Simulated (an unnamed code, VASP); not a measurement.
# Cross-check of SnTeSe between VASP and the unnamed code, part 2 of 2

Aim: how closely do two programs agree when they are given the same cell, functional and k mesh? The cell is taken from a series of runs on this material, whose earlier steps may have relaxed, scaled, displaced or heated it; both programs get it as it stands.

VASP 6.6.1 and the unnamed code.

So far: The starting structure; the unnamed code: zone-centre phonons, PBE.

## Step 3: VASP: zone-centre phonons, PBE

Level of this step: PBE; plane waves and PAW (Sn_d, Se, Te) (VASP).

The same cell, functional, mesh and smearing now go to VASP, with its own data sets.

Lines of VASP's logs that name or quote its potential files are left out.

File INCAR:

```
SYSTEM = SnTeSe
PREC = Accurate
ENCUT = 500
EDIFF = 1E-08
NELM = 120
ISMEAR = 1
SIGMA = 0.2
LREAL = .FALSE.
ALGO = Normal
GGA = PE
NBANDS = 19
LORBIT = 11
LWAVE = .FALSE.
LCHARG = .FALSE.
ISIF = 2
LDIPOL = .TRUE.
IDIPOL = 3
DIPOL = 0.5 0.5 0.332
LVHAR = .TRUE.
IBRION = 8
LASPH = .TRUE.
GGA_COMPAT = .FALSE.
EFERMI = MIDGAP
NELMDL = -8
KPAR = 2
```

File POSCAR:

```
SnTeSe
1.0
    4.1523167699      0.0000000000      0.0000000000
   -2.0761583849      3.5960118073      0.0000000000
    0.0000000000      0.0000000000     30.0000000000
Sn Se Te
1 1 1
Direct
    0.0000000000      0.0000000000      0.3348244535
    0.3333333333      0.6666666667      0.3855190964
    0.6666666667      0.3333333333      0.2763231166
```

File KPOINTS:

```
Automatic mesh
0
Gamma
12 12 1
0 0 0
```

PAW data sets: Sn_d, Se and Te (PBE family, release 64).

Started as:

```bash
mpirun -np 2 vasp_std
```

Numbers of over 12 decimals in the logs are rounded to 6 here.

What it wrote:

```text
[banner, memory and clock lines left out]
running    2 mpi-ranks, on    1 nodes
 distrk:  each k-point on    1 cores,    2 groups
 distr:  one band on    1 cores,    1 groups

 POSCAR found type information on POSCAR SnSeTe
 POSCAR found :  3 types and       3 ions
 LDA part: xc-table for (Slater+PW92), standard interpolation
 POSCAR, INCAR and KPOINTS ok, starting setup
 FFT: planning ... GRIDC
 FFT: planning ... GRID_SOFT
 FFT: planning ... GRID
 WAVECAR not read
 entering main loop
       N       E                     dE             d eps       ncg     rms          rms(c)
DAV:   1     0.166671117887E+03    0.16667E+03   -0.98193E+03   874   0.953E+02
DAV:   2     0.802717691249E+01   -0.15864E+03   -0.15530E+03   955   0.210E+02
DAV:   3    -0.106194697522E+02   -0.18647E+02   -0.18574E+02   955   0.805E+01
DAV:   4    -0.111507762668E+02   -0.53131E+00   -0.53059E+00   985   0.169E+01
DAV:   5    -0.111635152895E+02   -0.12739E-01   -0.12739E-01  1067   0.237E+00
DAV:   6    -0.111636509882E+02   -0.13570E-03   -0.13570E-03  1031   0.225E-01
DAV:   7    -0.111636566594E+02   -0.56713E-05   -0.56712E-05  1111   0.398E-02
DAV:   8    -0.111636567432E+02   -0.83722E-07   -0.83191E-07  1034   0.495E-03    0.527E+00
DAV:   9    -0.109483708814E+02    0.21529E+00   -0.78804E-01   896   0.664E+00    0.323E+00
DAV:  10    -0.109484885728E+02   -0.11769E-03   -0.38919E-01   770   0.332E+00    0.102E+00
DAV:  11    -0.109404846560E+02    0.80039E-02   -0.10591E-01   877   0.154E+00    0.351E-01
DAV:  12    -0.109395712009E+02    0.91346E-03   -0.64379E-03   955   0.628E-01    0.229E-01
DAV:  13    -0.109396489555E+02   -0.77755E-04   -0.28031E-03   870   0.222E-01    0.902E-02
DAV:  14    -0.109396582866E+02   -0.93311E-05   -0.83625E-04   976   0.153E-01    0.325E-02
[...]
DAV:  24    -0.109398047884E+02   -0.20495E-05   -0.45580E-08   713   0.698E-04    0.245E-04
DAV:  25    -0.109398049769E+02   -0.18855E-06   -0.31228E-10   830   0.209E-04    0.167E-04
DAV:  26    -0.109398053451E+02   -0.36817E-06   -0.14600E-09   736   0.186E-04    0.145E-04
DAV:  27    -0.109398055134E+02   -0.16833E-06   -0.61830E-10   803   0.138E-04    0.996E-05
DAV:  28    -0.109398056256E+02   -0.11223E-06    0.75323E-10   743   0.105E-04    0.524E-05
DAV:  29    -0.109398057053E+02   -0.79693E-07    0.77719E-10   663   0.927E-05    0.390E-05
DAV:  30    -0.109398057232E+02   -0.17837E-07    0.12958E-09   723   0.369E-05    0.267E-05
DAV:  31    -0.109398057317E+02   -0.84947E-08    0.13522E-09   624   0.299E-05
   1 F= -.10939806E+02 E0= -.10941045E+02  d E =0.371815E-02
 Linear response reoptimize wavefunctions to high precision
DAV:   1    -0.109398057338E+02   -0.21059E-08    0.13643E-09   739   0.150E-05
DAV:   2    -0.109398057336E+02    0.11096E-09    0.13525E-09   517   0.644E-06
DAV:   3    -0.109398057336E+02    0.90949E-11    0.13602E-09   499   0.359E-06
 Linear response DOF=           6
 Linear response progress:
  Degree of freedom:   1/  6
       N       E                     dE             d eps       ncg     rms          rms(c)
RMM:   1    -0.210745106051E+00   -0.21075E+00    0.55681E-01  3321   0.123E+01
RMM:   2    -0.216104358771E+00   -0.53593E-02   -0.14921E-02  5097   0.855E-01    0.809E-02
RMM:   3    -0.215982434556E+00    0.12192E-03   -0.12605E-03  5539   0.246E-01    0.425E-02
RMM:   4    -0.215753616044E+00    0.22882E-03   -0.13513E-04  5718   0.811E-02    0.208E-02
RMM:   5    -0.215633262013E+00    0.12035E-03   -0.23473E-05  5582   0.345E-02    0.572E-03
RMM:   6    -0.215633782888E+00   -0.52088E-06   -0.33185E-06  6254   0.132E-02    0.278E-03
RMM:   7    -0.215644051749E+00   -0.10269E-04   -0.64437E-07  5972   0.505E-03    0.383E-04
RMM:   8    -0.215643332685E+00    0.71906E-06   -0.24344E-07  6355   0.203E-03    0.260E-04
RMM:   9    -0.215645168938E+00   -0.18363E-05   -0.80050E-08  6025   0.901E-04    0.280E-05
RMM:  10    -0.215645366725E+00   -0.19779E-06   -0.33911E-08  6538   0.410E-04    0.175E-05
RMM:  11    -0.215645413805E+00   -0.47080E-07   -0.25592E-08  6265   0.193E-04    0.155E-05
RMM:  12    -0.215645456861E+00   -0.43056E-07   -0.13036E-08  6307   0.101E-04    0.449E-06
[...]
Linear response progress:
  Degree of freedom:   2/  6
       N       E                     dE             d eps       ncg     rms          rms(c)
RMM:   1    -0.233504084477E+00   -0.23350E+00    0.10529E+00   887   0.131E+01
RMM:   2    -0.256992192981E+00   -0.23488E-01   -0.32003E-02  1458   0.110E+00    0.493E-01
RMM:   3    -0.234922032117E+00    0.22070E-01   -0.35127E-02  1532   0.681E-01    0.340E-01
RMM:   4    -0.228262071106E+00    0.66600E-02   -0.36152E-03  1394   0.276E-01    0.899E-02
RMM:   5    -0.227308381749E+00    0.95369E-03   -0.18080E-03  1517   0.177E-01    0.470E-02
RMM:   6    -0.227297178173E+00    0.11204E-04   -0.12797E-04  1552   0.537E-02    0.413E-02
RMM:   7    -0.227195777081E+00    0.10140E-03   -0.93864E-05  1373   0.416E-02    0.140E-02
RMM:   8    -0.227200050474E+00   -0.42734E-05   -0.16482E-05  1582   0.178E-02    0.644E-03
RMM:   9    -0.227250796407E+00   -0.50746E-04   -0.67756E-06  1385   0.110E-02    0.185E-03
RMM:  10    -0.227261923771E+00   -0.11127E-04   -0.29341E-06  1481   0.613E-03    0.191E-03
RMM:  11    -0.227271134093E+00   -0.92103E-05   -0.35485E-06  1399   0.487E-03    0.482E-04
[...]
RMM:   9    -0.807644341636E-01    0.99003E-07    0.14044E-07  6049   0.192E-04    0.194E-05
RMM:  10    -0.807644446231E-01   -0.10459E-07   -0.77852E-08  6385   0.621E-05    0.108E-05
RMM:  11    -0.807645020615E-01   -0.57438E-07   -0.45781E-09  5710   0.218E-05    0.554E-06
RMM:  12    -0.807645302876E-01   -0.28226E-07    0.24140E-08  5939   0.978E-06    0.184E-06
RMM:  13    -0.807645282528E-01    0.20348E-08    0.44009E-09  5454   0.325E-06    0.544E-07
 first order change of Fermi-energy   0.54580E-04
 force on displaced ion       2 direction 1 :  -1.674  -0.001  -0.000
 Linear response progress:
  Degree of freedom:   4/  6
       N       E                     dE             d eps       ncg     rms          rms(c)
RMM:   1    -0.113972462223E+00   -0.11397E+00    0.52642E-02  1628   0.152E+00
RMM:   2    -0.104379315751E+00    0.95931E-02   -0.73506E-03  1416   0.403E-01    0.163E-01
RMM:   3    -0.102774402014E+00    0.16049E-02   -0.40243E-03  1336   0.221E-01    0.115E-01
RMM:   4    -0.101970700626E+00    0.80370E-03   -0.38252E-04  1294   0.936E-02    0.377E-02
RMM:   5    -0.101994093514E+00   -0.23393E-04   -0.11630E-04  1350   0.432E-02    0.179E-02
RMM:   6    -0.102094288503E+00   -0.10019E-03   -0.81132E-06  1470   0.141E-02    0.102E-02
RMM:   7    -0.102193278444E+00   -0.98990E-04   -0.86927E-06  1459   0.104E-02    0.209E-03
RMM:   8    -0.102200240632E+00   -0.69622E-05   -0.71590E-07  1506   0.293E-03    0.171E-03
RMM:   9    -0.102245970725E+00   -0.45730E-04   -0.15724E-06  1309   0.341E-03    0.131E-03
RMM:  10    -0.102256514203E+00   -0.10543E-04   -0.56738E-07  1424   0.166E-03    0.532E-04
RMM:  11    -0.102272151777E+00   -0.15638E-04   -0.85453E-07  1328   0.190E-03    0.301E-04
RMM:  12    -0.102271981752E+00    0.17002E-06   -0.23878E-07  1508   0.576E-04    0.209E-04
RMM:  13    -0.102272473837E+00   -0.49208E-06   -0.70213E-07  1366   0.881E-04    0.110E-04
RMM:  14    -0.102271805036E+00    0.66880E-06    0.68954E-07  1532   0.229E-04    0.628E-05
[...]
RMM:  18    -0.102269240201E+00    0.78904E-07   -0.36410E-08  1520   0.323E-05    0.557E-06
RMM:  19    -0.102269181012E+00    0.59189E-07   -0.34306E-08  1439   0.217E-05    0.377E-06
RMM:  20    -0.102269233358E+00   -0.52346E-07   -0.89771E-09  1394   0.769E-06    0.115E-06
RMM:  21    -0.102269311121E+00   -0.77764E-07    0.48868E-09  1270   0.651E-06    0.176E-06
RMM:  22    -0.102269380015E+00   -0.68893E-07    0.13922E-09  1300   0.307E-06    0.681E-07
RMM:  23    -0.102269447295E+00   -0.67280E-07    0.96079E-10  1240   0.268E-06    0.753E-07
RMM:  24    -0.102269461232E+00   -0.13936E-07    0.11379E-09   839   0.146E-06    0.421E-07
RMM:  25    -0.102269463666E+00   -0.24346E-08    0.12713E-09   735   0.111E-06    0.923E-08
 first order change of Fermi-energy  -0.48042E+00
 force on displaced ion       2 direction 3 :  -0.000   0.000  -7.278
 Linear response progress:
  Degree of freedom:   5/  6
       N       E                     dE             d eps       ncg     rms          rms(c)
RMM:   1    -0.448195045463E-01   -0.44820E-01    0.35159E-02  6344   0.888E-01
RMM:   2    -0.446181324870E-01    0.20137E-03   -0.20818E-03  5032   0.227E-01    0.669E-02
RMM:   3    -0.447301672025E-01   -0.11203E-03   -0.15165E-04  5465   0.685E-02    0.446E-02
RMM:   4    -0.448670765093E-01   -0.13691E-03   -0.25906E-05  5577   0.304E-02    0.131E-02
RMM:   5    -0.449186297215E-01   -0.51553E-04   -0.24494E-06  5948   0.106E-02    0.340E-03
RMM:   6    -0.449221774170E-01   -0.35477E-05   -0.44508E-07  5602   0.389E-03    0.570E-04
RMM:   7    -0.449238164536E-01   -0.16390E-05   -0.31614E-07  5857   0.102E-03    0.242E-04
RMM:   8    -0.449248481917E-01   -0.10317E-05    0.31836E-08  5559   0.421E-04    0.431E-05
RMM:   9    -0.449248541350E-01   -0.59433E-08    0.14714E-08  6351   0.131E-04    0.236E-05
 first order change of Fermi-energy  -0.88587E-04
 force on displaced ion       3 direction 1 :  -1.922  -0.000   0.000
 Linear response progress:
  Degree of freedom:   6/  6
       N       E                     dE             d eps       ncg     rms          rms(c)
RMM:   1    -0.768319145945E-01   -0.76832E-01    0.39199E-02  1639   0.125E+00
RMM:   2    -0.688611901919E-01    0.79707E-02   -0.68578E-03  1424   0.391E-01    0.163E-01
RMM:   3    -0.675936389210E-01    0.12676E-02   -0.41536E-03  1398   0.228E-01    0.123E-01
[... 17 lines left out ...]
RMM:  21    -0.669830649654E-01   -0.10337E-06    0.11379E-08  1267   0.737E-06    0.936E-07
RMM:  22    -0.669831350819E-01   -0.70117E-07   -0.47005E-09  1293   0.345E-06    0.541E-07
RMM:  23    -0.669831772192E-01   -0.42137E-07   -0.93953E-10  1067   0.212E-06    0.320E-07
RMM:  24    -0.669831871687E-01   -0.99495E-08    0.37532E-09   903   0.148E-06    0.188E-07
 first order change of Fermi-energy  -0.16830E+01
 force on displaced ion       3 direction 3 :  -0.000   0.000  -6.587
 Linear response finished
```

Parts of OUTCAR (step 3):

```text
ion  position               nearest neighbor table
   1  0.000  0.000  0.335-   2 2.84   2 2.84   2 2.84   3 2.97   3 2.97   3 2.97
   2  0.333  0.667  0.386-   1 2.84   1 2.84   1 2.84
   3  0.667  0.333  0.276-   1 2.97   1 2.97   1 2.97

  LATTYP: Found a hexagonal cell.
 ALAT       =     4.1523167699
 C/A-ratio  =     7.2248823157

 Subroutine GETGRP returns: Found  6 space group operations
 (whereof  6 operations were pure point group operations)

The static configuration has the point symmetry C_3v.

 Found     19 irreducible k-points:

   k-points           NKPTS =     19   k-points in BZ     NKDIM =     19   number of bands    NBANDS=     19

   dimension x,y,z NGX =    30 NGY =   30 NGZ =  224
   dimension x,y,z NGXF=    60 NGYF=   60 NGZF=  448

   ENCUT  =  500.0 eV  36.75 Ry    6.06 a.u.   7.57  7.57 54.70*2*pi/ulx,y,z

   NELECT =      26.0000    total number of electrons

 k-points in reciprocal lattice and weights: Automatic mesh
   0.00000000  0.00000000  0.00000000       0.007
   0.08333333  0.00000000  0.00000000       0.042
   0.16666667  0.00000000  0.00000000       0.042
   0.25000000  0.00000000  0.00000000       0.042
   0.33333333  0.00000000  0.00000000       0.042
   0.41666667  0.00000000  0.00000000       0.042
   0.50000000  0.00000000  0.00000000       0.021
   0.08333333  0.08333333  0.00000000       0.042
   0.16666667  0.08333333  0.00000000       0.083
[...]
0.33333333  0.25000000  0.00000000       0.083
   0.33333333  0.33333333  0.00000000       0.014

 dipolmoment           0.000000      0.000000      0.033156 electrons x Angstroem

 average (electrostatic) potential at core
       1-110.6146       2 -61.2780       3 -97.2018

  Total       -1.7942687     -1.7942687      0.0193226     -0.0000000     -0.0000000      0.0000000
  in kB       -6.4174904     -6.4174904      0.0691104     -0.0000000     -0.0000000      0.0000000
  external PRESSURE =      -4.2552901 kB  Pullay stress =       0.0000000 kB

  energy-cutoff  :      500.00
  volume of cell :      447.95
      direct lattice vectors                 reciprocal lattice vectors
     4.152316770  0.000000000  0.000000000     0.240829411  0.139042925  0.000000000
    -2.076158385  3.596011807  0.000000000     0.000000000  0.278085850  0.000000000
     0.000000000  0.000000000 30.000000000     0.000000000  0.000000000  0.033333333

 POSITION                                       TOTAL-FORCE (eV/Angst)
 -----------------------------------------------------------------------------------
      0.00000      0.00000     10.04473        -0.000000      0.000000     -0.003309
     -0.00000      2.39734     11.56557        -0.000000      0.000000      0.010837
      2.07616      1.19867      8.28969         0.000000     -0.000000     -0.007527
 -----------------------------------------------------------------------------------
    total drift:                               -0.000000     -0.000000     -0.000174

 Eigenvectors and eigenvalues of the dynamical matrix
 ----------------------------------------------------

   1 f  =    5.821832 THz    36.579649 2PiTHz  194.195412 cm-1    24.077152 meV
             X         Y         Z           dx          dy          dz
      0.000000  0.000000 10.044734     0.000000   -0.000000   -0.599278
     -0.000000  2.397341 11.565573     0.000000   -0.000000    0.744398
      2.076158  1.198671  8.289693    -0.000000    0.000000    0.294513

   2 f  =    3.860045 THz    24.253379 2PiTHz  128.757248 cm-1    15.963857 meV
             X         Y         Z           dx          dy          dz
      0.000000  0.000000 10.044734     0.000000    0.000000    0.240804
     -0.000000  2.397341 11.565573    -0.000000   -0.000000    0.518476
      2.076158  1.198671  8.289693    -0.000000   -0.000000   -0.820485

   3 f  =    3.126512 THz    19.644457 2PiTHz  104.289228 cm-1    12.930210 meV
             X         Y         Z           dx          dy          dz
      0.000000  0.000000 10.044734     0.517837    0.589007    0.000000
     -0.000000  2.397341 11.565573    -0.344359   -0.391686   -0.000000
      2.076158  1.198671  8.289693    -0.221872   -0.252365    0.000000

   4 f  =    3.126512 THz    19.644457 2PiTHz  104.289228 cm-1    12.930210 meV
             X         Y         Z           dx          dy          dz
      0.000000  0.000000 10.044734     0.589007   -0.517837   -0.000000
     -0.000000  2.397341 11.565573    -0.391686    0.344359   -0.000000
      2.076158  1.198671  8.289693    -0.252365    0.221872   -0.000000

   5 f  =    2.287982 THz    14.375813 2PiTHz   76.318853 cm-1     9.462328 meV
             X         Y         Z           dx          dy          dz
      0.000000  0.000000 10.044734     0.106267    0.120869    0.000000
     -0.000000  2.397341 11.565573     0.458303    0.521278    0.000000
      2.076158  1.198671  8.289693    -0.463295   -0.526956    0.000000

   6 f  =    2.287982 THz    14.375813 2PiTHz   76.318853 cm-1     9.462328 meV
             X         Y         Z           dx          dy          dz
      0.000000  0.000000 10.044734    -0.120869    0.106267    0.000000
     -0.000000  2.397341 11.565573    -0.521278    0.458303    0.000000
      2.076158  1.198671  8.289693     0.526956   -0.463295    0.000000

   7 f/i=    0.019918 THz     0.125148 2PiTHz    0.664391 cm-1     0.082374 meV
             X         Y         Z           dx          dy          dz
      0.000000  0.000000 10.044734    -0.533936    0.271895   -0.000000
     -0.000000  2.397341 11.565573    -0.442181    0.225170   -0.000000
      2.076158  1.198671  8.289693    -0.559886    0.285109   -0.000000

   8 f/i=    0.019918 THz     0.125148 2PiTHz    0.664391 cm-1     0.082374 meV
             X         Y         Z           dx          dy          dz
      0.000000  0.000000 10.044734     0.271895    0.533936   -0.000000
     -0.000000  2.397341 11.565573     0.225170    0.442181   -0.000000
      2.076158  1.198671  8.289693     0.285109    0.559886   -0.000000

   9 f/i=    1.214475 THz     7.630772 2PiTHz   40.510528 cm-1     5.022663 meV
             X         Y         Z           dx          dy          dz
      0.000000  0.000000 10.044734     0.000000    0.000000    0.763466
     -0.000000  2.397341 11.565573     0.000000    0.000000    0.420779
      2.076158  1.198671  8.289693     0.000000    0.000000    0.489965

 ELASTIC MODULI CONTR FROM IONIC RELAXATION (kBar)
 Direction    XX          YY          ZZ          XY          YZ          ZX
 --------------------------------------------------------------------------------
 XX         -38.6018    -29.0917    -62.3437     -0.0000      1.1305      0.0000
 YY         -29.0917    -38.6018    -62.3437     -0.0000     -1.1305     -0.0000
 ZZ         -62.3437    -62.3437   -125.0963     -0.0000     -0.0000     -0.0000
 XY          -0.0000     -0.0000     -0.0000     -4.7551     -0.0000      2.5670
 YZ           1.1305     -1.1305     -0.0000     -0.0000    -19.6849     -0.0000
 ZX           0.0000     -0.0000     -0.0000      2.5670     -0.0000    -61.6283
 --------------------------------------------------------------------------------

 vacuum level on the upper side and lower side of the slab         2.274         1.872
```

The gap is read on the k-mesh alone, so it is an upper bound where the band edges lie off the mesh. The gap is under twice the smearing width, so the edge states are partly filled and the run can't tell a small gap from a semimetal. Methfessel-Paxton smearing is not meant for a cell with a gap.

## Step 4: Side by side

Known differences besides the potentials themselves: the unnamed code cuts the interaction across the vacuum, VASP repeats the sheet with a dipole correction (LDIPOL); the data sets hold 46 valence electrons in the unnamed code (on its PAW soft_1 files) and 26 in VASP; the cutoff is 420 eV in the unnamed code and 500 eV in VASP. Total energies have different zeros and are not compared.

Both answers:

| quantity | unnamed code | VASP | difference |
| --- | --- | --- | --- |
| frequency 1 of the sorted lists (cm⁻¹) | 0.0 | -40.5 | +40.5 |

That frequency is where the two lists differ most. Here are all the zone-centre modes by rising frequency (cm⁻¹; imaginary ones negative). Three are rigid translations and should lie at zero:

| program | modes |
| --- | --- |
| unnamed code | 0.0, 0.0, 0.0, 76.3, 76.3, 103.3, 103.3, 131.3, 200.1 |
| VASP | -40.5, -0.7, -0.7, 76.3, 76.3, 104.3, 104.3, 128.8, 194.2 |

Not compared: the zone-centre modes one by one (VASP has an acoustic mode far from zero). Where the cell holds vacuum, a pressure given here is an average over it and none of the material.

## Step 5: What came out

```
difference in frequency 1 of the sorted lists (zone-centre phonons, PBE) : 41 cm⁻¹
```

In words: The difference in frequency 1 of the sorted lists is 41 cm⁻¹ (zone-centre phonons, PBE). The data sets hold unlike numbers of valence electrons (46 in the unnamed code and 26 in VASP), so part of the differences may come from the potentials. What causes the difference of the zone-centre phonons, PBE pair stays open here. Such differences can come from data sets, numerical settings and the points named under the comparisons, not from the functional's error against experiment.

## A fault in the set-up: the dipole correction in a response run

The input of VASP's phonon run in step 3 combines linear response (IBRION = 8) with the dipole correction (LDIPOL). VASP doesn't warn of that, but in this version the combination can spoil the modes that move atoms along the normal. The modes show it: a free slab can be moved in any direction at no cost, so three of them must be zero, yet only two lie within 10 cm⁻¹ of zero.

The rerun leaves the dipole correction out. Changes to INCAR:

```diff
-LDIPOL = .TRUE.
-IDIPOL = 3
-DIPOL = 0.5 0.5 0.332
-LVHAR = .TRUE.
-KPAR = 2
+KPAR = 8
```

KPAR shares the k points among the ranks. Before and after:

| run | LDIPOL |
| --- | --- |
| first run | on |
| rerun | off |
| finite displacements | on |

The modes in cm⁻¹, with imaginary ones negative and each column sorted, so that a row need not be the same vibration throughout:

| no. | first run | rerun | finite displacements | unnamed code, unchanged |
| --- | --- | --- | --- | --- |
| 1 | -40.5 | -0.7 | -0.6 | 0.0 |
| 2 | -0.7 | -0.7 | -0.6 | 0.0 |
| 3 | -0.7 | -0.5 | -0.3 | 0.0 |
| 4 | 76.3 | 76.3 | 76.3 | 76.3 |
| 5 | 76.3 | 76.3 | 76.3 | 76.3 |
| 6 | 104.3 | 104.2 | 104.2 | 103.3 |
| 7 | 104.3 | 104.2 | 104.2 | 103.3 |
| 8 | 128.8 | 131.4 | 131.4 | 131.3 |
| 9 | 194.2 | 201.0 | 201.1 | 200.1 |

Finite displacements (IBRION = 6) are an independent check, and do work with the dipole correction. Row by row, the rerun and that check differ by at most 0.2 cm⁻¹. The first run was on 2 MPI ranks of Intel Xeon Platinum 8259CL at 2.50GHz (Skylake/Cascade Lake), shared host. The new runs used another build of VASP 6.6.1, on 8 MPI ranks of AMD EPYC (Zen 4) in a virtual machine, shared host.

Row by row, the first run and the rerun differ most at no. 1 (-40.5 against -0.7 cm⁻¹) and no. 9 (194.2 against 201.0 cm⁻¹). Row by row, the rerun and the unnamed code differ by at most 1.0 cm⁻¹. The new values replace the first ones. The other numbers above are still those of the first settings.

[Lines on the potential files, build, host, timing and source positions are cut from VASP's logs without a mark.]

[Logs are printed without paths, hosts, clocks, repeated set-up lines and the standing remarks that a program may print on its own settings, such as how far it seeks lower states.]

[Hosts, paths, dates, database ids (printed as entryN), source tags and the programs' standing remarks are cut or masked in the printed files.]

[VASP runs that did not converge can be left out without a line of their own.]
